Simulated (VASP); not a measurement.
**MoSe2: excitons from the Bethe-Salpeter equation**

Wanted: the lowest vertical excitons of MoSe2 and its absorption. The cell has space group P6_3/mmc. The start is a cell from a database of measured crystal structures.

Method: PBE, no spin polarisation; plane waves and PAW (Mo_sv_GW, Se_GW), in the first sound run; inputs show where later runs differ, in VASP 6.6.1.

**What experiment says.**

“Raman Scattering with infrared excitation resonant with MoSe2 indirect band gap” (2022, arxiv:2208.02505) reports for MoSe2, 2H, by FTIR transmission, Tauc procedure (commercial single crystal, 300 K): band gap (indirect gap from Tauc analysis of absorbance) 1.16 ± 0.02 eV [Tauc extrapolation of absorbance; indirect phonon-assisted edge, differs from the PL …].

Most raw output is cut from this account.

The database entry behind the starting cell has ideal inner coordinates that were not refined, so it need not match the best structure at ambient conditions.

**1. The structure**

The structure is hexagonal, space group P6_3/mmc (No. 194). Conventional cell: a = 3.288 Å, b = 3.288 Å, c = 12.900 Å, α = 90.00°, β = 90.00°, γ = 120.00°. Nearest to Mo lie 6 Se at 2.49 Å. Nearest to Se lie 3 Mo at 2.49 Å. Farther neighbours and most contacts between anions are not listed.

As a file:

```cif
data_structure
_symmetry_space_group_name_H-M 'P 1'
_symmetry_Int_Tables_number 1
_cell_length_a 3.2880
_cell_length_b 3.2880
_cell_length_c 12.9000
_cell_angle_alpha 90.000
_cell_angle_beta 90.000
_cell_angle_gamma 120.000
_cell_volume 120.78
loop_
_atom_site_label
_atom_site_type_symbol
_atom_site_fract_x
_atom_site_fract_y
_atom_site_fract_z
_atom_site_occupancy
Mo1 Mo 0.33333 0.66667 0.25000 1
Mo2 Mo 0.66667 0.33333 0.75000 1
Se3 Se 0.33333 0.66667 0.62500 1
Se4 Se 0.66667 0.33333 0.12500 1
Se5 Se 0.33333 0.66667 0.87500 1
Se6 Se 0.66667 0.33333 0.37500 1
```

**2. Ground state**

The orbitals come from a self-consistent PBE run with a tight EDIFF and a narrow smearing. KPOINTS_OPT adds the bands along a path, which shows whether the mesh holds the band edges.

The input, INCAR:

```
SYSTEM = MoSe2
PREC = Accurate
ENCUT = 370
EDIFF = 1E-08
NELM = 100
ISMEAR = 0
SIGMA = 0.01
LREAL = .FALSE.
ALGO = Normal
GGA = PE
NBANDS = 32
LASPH = .TRUE.
LORBIT = 11
LWAVE = .TRUE.
LCHARG = .FALSE.
KPAR = 8
```

The input, POSCAR:

```
MoSe2
1.0
    3.2880000000      0.0000000000      0.0000000000
   -1.6440000000      2.8474915276      0.0000000000
    0.0000000000      0.0000000000     12.9000000000
Mo Se
2 4
Direct
    0.3333333333      0.6666666667      0.2500000000
    0.6666666667      0.3333333333      0.7500000000
    0.3333333333      0.6666666667      0.6250000000
    0.6666666667      0.3333333333      0.1250000000
    0.3333333333      0.6666666667      0.8750000000
    0.6666666667      0.3333333333      0.3750000000
```

The input, KPOINTS:

```
Automatic mesh
0
Gamma
6 6 2
0 0 0
```

The input, KPOINTS_OPT:

```
Line mode
12
Line-mode
Reciprocal
  0.00000000   0.00000000   0.00000000 GAMMA
  0.50000000   0.00000000   0.00000000 M

  0.50000000   0.00000000   0.00000000 M
  0.33333333   0.33333333   0.00000000 K

  0.33333333   0.33333333   0.00000000 K
  0.00000000   0.00000000   0.00000000 GAMMA

  0.00000000   0.00000000   0.00000000 GAMMA
  0.00000000   0.00000000   0.50000000 A

  0.00000000   0.00000000   0.50000000 A
  0.50000000   0.00000000   0.50000000 L

  0.50000000   0.00000000   0.50000000 L
  0.33333333   0.33333333   0.50000000 H

  0.33333333   0.33333333   0.50000000 H
  0.00000000   0.00000000   0.50000000 A

  0.50000000   0.00000000   0.50000000 L
  0.50000000   0.00000000   0.00000000 M

  0.33333333   0.33333333   0.00000000 K
  0.33333333   0.33333333   0.50000000 H
```

PAW data sets: Mo_sv_GW and Se_GW (PBE family, release 64).

Run with:

```
> mpirun -np 8 vasp_std
```

Run time: 35 s. Hardware: 8 MPI ranks of Intel Xeon Platinum 8559C (Emerald Rapids), shared host; peak memory 2.1 GiB.

Numbers from this step:

```
free energy (TOTEN)               : -41.30 eV
Fermi energy                      : 6.761 eV
pressure                          : 8.035 GPa
least gap on mesh and path        : 0.8498 eV
least direct gap on mesh and path : 1.374 eV
```

The highest empty bands on the path are converged less tightly, to about 0.1 eV. Electronic bands along the path, in eV, zero at the valence-band top; v1 is the highest filled band, c1 the lowest empty one:

| point | v4 | v3 | v2 | v1 | c1 | c2 | c3 | c4 |
| --- | --- | --- | --- | --- | --- | --- | --- | --- |
| Γ | -1.84 | -1.09 | -0.88 | 0.00 | 2.40 | 2.41 | 2.46 | 2.49 |
| 0.45 of the way | -2.00 | -1.27 | -1.19 | -1.13 | 1.25 | 1.84 | 1.88 | 2.06 |
| M | -1.41 | -1.33 | -1.22 | -1.21 | 1.36 | 1.41 | 1.73 | 1.99 |
| 0.45 of the way | -2.51 | -2.12 | -0.97 | -0.79 | 1.29 | 1.40 | 1.98 | 2.18 |
| K | -2.46 | -2.46 | -0.67 | -0.49 | 0.88 | 0.88 | 1.76 | 2.67 |
| 0.55 of the way | -1.54 | -1.30 | -1.26 | -1.15 | 0.97 | 1.62 | 1.70 | 1.70 |
| Γ | -1.84 | -1.09 | -0.88 | 0.00 | 2.40 | 2.41 | 2.46 | 2.46 |
| 0.45 of the way | -1.84 | -1.58 | -0.53 | -0.04 | 2.41 | 2.41 | 2.45 | 2.45 |
| A | -1.86 | -1.86 | -0.20 | -0.20 | 2.42 | 2.42 | 2.42 | 2.43 |
| 0.45 of the way | -1.74 | -1.74 | -1.12 | -1.12 | 1.55 | 1.55 | 1.94 | 1.94 |
| L | -1.31 | -1.31 | -1.26 | -1.26 | 1.38 | 1.38 | 1.87 | 1.87 |
| 0.55 of the way | -2.39 | -2.39 | -0.83 | -0.83 | 1.27 | 1.27 | 2.17 | 2.17 |
| H | -2.60 | -2.60 | -0.59 | -0.59 | 0.88 | 0.88 | 2.21 | 2.21 |
| 0.45 of the way | -1.58 | -1.58 | -1.30 | -1.30 | 1.17 | 1.17 | 1.74 | 1.74 |
| A | -1.86 | -1.86 | -0.20 | -0.20 | 2.42 | 2.42 | 2.43 | 2.45 |
| jump to L | -1.31 | -1.31 | -1.26 | -1.26 | 1.38 | 1.38 | 1.87 | 1.87 |
| 0.55 of the way | -1.38 | -1.31 | -1.23 | -1.23 | 1.37 | 1.40 | 1.77 | 1.96 |
| M | -1.41 | -1.33 | -1.22 | -1.21 | 1.36 | 1.41 | 1.73 | 1.99 |
| jump to K | -2.46 | -2.46 | -0.67 | -0.49 | 0.88 | 0.88 | 1.76 | 2.67 |
| 0.55 of the way | -2.54 | -2.54 | -0.64 | -0.53 | 0.88 | 0.88 | 1.91 | 2.55 |
| H | -2.60 | -2.60 | -0.59 | -0.59 | 0.88 | 0.88 | 2.21 | 2.21 |

Of the projections kept (Mo, Se), the largest for each band there; the rest of the weight can lie on other orbitals:

| point | v4 | v3 | v2 | v1 | c1 | c2 | c3 | c4 |
| --- | --- | --- | --- | --- | --- | --- | --- | --- |
| Γ | Mo 0.61 | Mo 0.82 | Se 0.95 | Mo 0.69 | Se 0.62 | Se 0.62 | Se 0.64 | Se 0.64 |
| M | Se 0.85 | Mo 0.59 | Mo 0.69 | Se 0.83 | Mo 0.94 | Mo 0.93 | Mo 0.91 | Mo 0.90 |
| K | Se 0.67 | Se 0.67 | Mo 0.84 | Mo 0.81 | Mo 0.91 | Mo 0.91 | Mo 0.73 | Mo 0.79 |
| Γ | Mo 0.61 | Mo 0.82 | Se 0.95 | Mo 0.69 | Se 0.62 | Se 0.62 | Se 0.64 | Se 0.64 |
| A | Mo 0.61 | Mo 0.61 | Mo 0.61 | Mo 0.61 | Se 0.63 | Se 0.63 | Se 0.63 | Se 0.63 |
| L | Se 0.84 | Se 0.84 | Mo 0.64 | Mo 0.64 | Mo 0.94 | Mo 0.94 | Mo 0.90 | Mo 0.90 |

The cell has a gap of 0.850 eV on mesh and path and a pressure of +8.0 GPa, which holds the misfit of the given cell and coordinates with this functional, and any error of cutoff, mesh and data sets. Spin-orbit coupling is left out, which can shift or reorder these edges. Forces of up to 1.1 eV/Å remain in these settings.

(Continued.)

[Lines on the potential files, build, host, timing and source positions are cut from VASP's logs without a mark.]

[Logs are printed without paths, hosts, clocks, repeated set-up lines and the standing remarks that a program may print on its own settings, such as how far it seeks lower states.]

[Hosts, paths, dates, database ids (printed as entryN), source tags and the programs' standing remarks are cut or masked in the printed files.]

[Pressures printed for these runs are not shown converged in the cutoff: they can be off by several GPa and have the wrong sign.]

[In band tables of VASP the shares of atoms and orbitals are scaled to a sum of 1 inside the atoms' spheres.]
